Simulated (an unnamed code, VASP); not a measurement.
**Two plane-wave programs on MgO**

```xyz
2
Lattice="0.0133 2.1351 2.1351 2.1351 0.0133 2.1351 2.1485 2.1485 0.0000" Properties=species:S:1:pos:R:3 pbc="T T T"
Mg    0.0000    0.0000    0.0000
O     2.1485    2.1485    2.1351
```

Change from the starting cell: strain +0.0125 x Voigt [0, 0, 0, 0, 0, 1], atoms carried along.

Alike in both runs: task single point; functional LDA; k mesh 10 × 10 × 10; occupations gaussian, width 0.05 eV; no spin polarisation.

|  | VASP | unnamed code |
| --- | --- | --- |
| version | VASP 6.6.1 | unnamed code |
| potentials or method | VASP PAW LDA potentials, release 64 (Mg_sv, O), cutoff 600 eV | scalar-relativistic, plane waves, PAW |
| valence electrons in the cell | 16 | 16 |

|  | VASP | unnamed code | unnamed code less VASP |
| --- | --- | --- | --- |
| gap on the k mesh at the Fermi level (eV) | 4.24 | 4.22 | -0.025 |
| least direct gap on the mesh (eV) | 4.24 | 4.22 | -0.025 |

LDA's correlation is that of Perdew and Zunger in VASP and of Perdew and Wang (1992) in the unnamed code.

Noted on VASP's run: the cutoff is short for stress, so the pressure is rough.

A second look at the settings:

A setting needs another look in the VASP run above. ENCUT = 600 eV leaves little margin over the default cutoff (ENMAX) of the Mg_sv potential. An incomplete basis shows most in the stress, where it acts as a false pressure (Pulay stress), and so also in a relaxed cell. The usual choice for stresses is about 1.3 times the largest ENMAX.

The run was repeated with this line in the INCAR, and nothing else changed:

```
ENCUT = 650
```

|  | first run | second run |
| --- | --- | --- |
| pressure (GPa) | -11.45 | -11.78 |
| gap on the k mesh (eV) | 4.24 | 4.24 |

With the change the pressure falls by 0.33 GPa. As far as this setting goes, the second run's values are the better ones. The other settings and the input cell are as before, and weren't tested.

Both runs used VASP 6.6.1, the later one in a build with local bug fixes that don't change this comparison.

The VASP run was launched with:

```sh
cat potpaw_LDA.64/Mg_sv/POTCAR potpaw_LDA.64/O/POTCAR > POTCAR
mpirun -np 1 vasp_std > vasp.out
```
